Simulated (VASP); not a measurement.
MgSnO2:

```
CELL_PARAMETERS angstrom
3.98082 -0.04610 -0.07757
-0.04610 3.97437 0.00655
-0.18130 0.01530 9.28280
ATOMIC_POSITIONS crystal
Mg 0.03432 0.48291 0.50026
Mg 0.52636 0.01231 0.51908
Sn 0.00419 0.46611 0.14342
Sn 0.47987 0.00362 0.87252
O 0.54278 0.46625 0.50505
O 0.96299 0.96559 0.50520
O 0.53808 0.49963 0.99916
O 0.98025 0.95025 0.99968
```

The cell was built by a generator and needn't be a form met in nature.

* Program: VASP 6.6.1
* Task: relaxation of cell and atoms
* Functional: PBE
* Potentials or basis: VASP PAW PBE potentials, release 64 (Mg, Sn_d, O)
* Cutoff: 520 eV
* k mesh: 4 × 4 × 2
* Occupations: gaussian, width 0.05 eV
* Spin: no spin polarisation

At the start: pressure -0.6 GPa; volume 18.35 Å³/atom.

Where does the relaxation end?

Over 21 steps the energy falls by 177.1 meV/atom and the volume is 18.15 Å³/atom (-1.1 %); space group P1 (No. 1, to 0.05 Å).

The path:
```csv
step,energy change (eV),largest force (eV/Å),pressure (GPa),volume (Å³)
1,0.0000,4.9888,-0.64,146.79
2,-1.0921,2.0861,-1.14,145.17
3,-1.1459,1.2024,-1.93,145.51
4,-1.3217,0.5718,1.52,140.98
5,-1.3225,0.5506,1.78,140.65
6,-1.3876,0.2938,0.02,143.05
7,-1.3883,0.3181,-0.17,143.34
8,-1.4034,0.1242,-0.15,143.42
9,-1.4038,0.1625,-0.11,143.43
10,-1.4079,0.0826,0.16,143.20
11,-1.4086,0.0760,0.37,143.07
12,-1.4111,0.0843,0.01,143.91
13,-1.4113,0.0961,-0.10,144.10
14,-1.4133,0.0535,-0.09,144.40
15,-1.4138,0.0742,-0.04,144.53
16,-1.4140,0.1318,-0.01,144.79
17,-1.4152,0.0760,0.08,145.05
18,-1.4153,0.0812,0.07,145.10
19,-1.4160,0.0421,-0.09,145.35
20,-1.4160,0.0455,-0.13,145.38
21,-1.4164,0.0216,0.04,145.17
```

Final structure:
```cif
data_structure
_symmetry_space_group_name_H-M 'P 1'
_symmetry_Int_Tables_number 1
_cell_length_a 3.9586
_cell_length_b 3.9591
_cell_length_c 9.2643
_cell_angle_alpha 89.408
_cell_angle_beta 90.756
_cell_angle_gamma 89.992
_cell_volume 145.17
loop_
_atom_site_label
_atom_site_type_symbol
_atom_site_fract_x
_atom_site_fract_y
_atom_site_fract_z
_atom_site_occupancy
Mg1 Mg 0.01499 0.48176 0.49074 1
Mg2 Mg 0.51627 0.98089 0.52270 1
Sn1 Sn 0.00723 0.47628 0.12719 1
Sn2 Sn 0.49745 0.98403 0.88160 1
O1 O 0.51576 0.48148 0.50734 1
O2 O 0.01580 0.98144 0.50614 1
O3 O 0.50037 0.48015 0.00436 1
O4 O 0.00097 0.98063 0.00430 1
```

Cost: the PBE cell relaxation behind this (8 atoms in its input) took 6.5 min of wall time on one MPI rank of Intel Xeon Platinum 8488C (Sapphire Rapids). Command: `mpirun -np 1 vasp_std > vasp.out`. The host was shared, so the time is rough.

Follow-up:

There is a warning in the output of the VASP run above:

```
You have a (more or less) 'small supercell' and for smaller cells
it is recommended to use the reciprocal-space projection scheme!
The real-space optimization is not efficient for small cells and it
is also less accurate ...
Therefore, set LREAL=.FALSE. in the INCAR file.
```

LREAL = Auto evaluates the projectors on a real-space grid. That approximation is meant to save time in large cells, and LREAL = .FALSE. avoids its error.

The run was repeated with this line in the INCAR, all else as before:

```
LREAL = .FALSE.
```

The warning no longer appears.

|  | first run | second run |
| --- | --- | --- |
| relaxed volume per atom (Å³) | 18.15 | 18.16 |
| relaxed length of the first cell vector (Å) | 3.959 | 3.957 |
| relaxed length of the second cell vector (Å) | 3.959 | 3.960 |
| relaxed length of the third cell vector (Å) | 9.264 | 9.273 |

Here the values hardly move, which could only be known by checking.

Both runs used VASP 6.6.1, the later one in a build with local bug fixes. The second took 8.5 min on one core of an Intel Xeon 6975P-C, on a shared host.
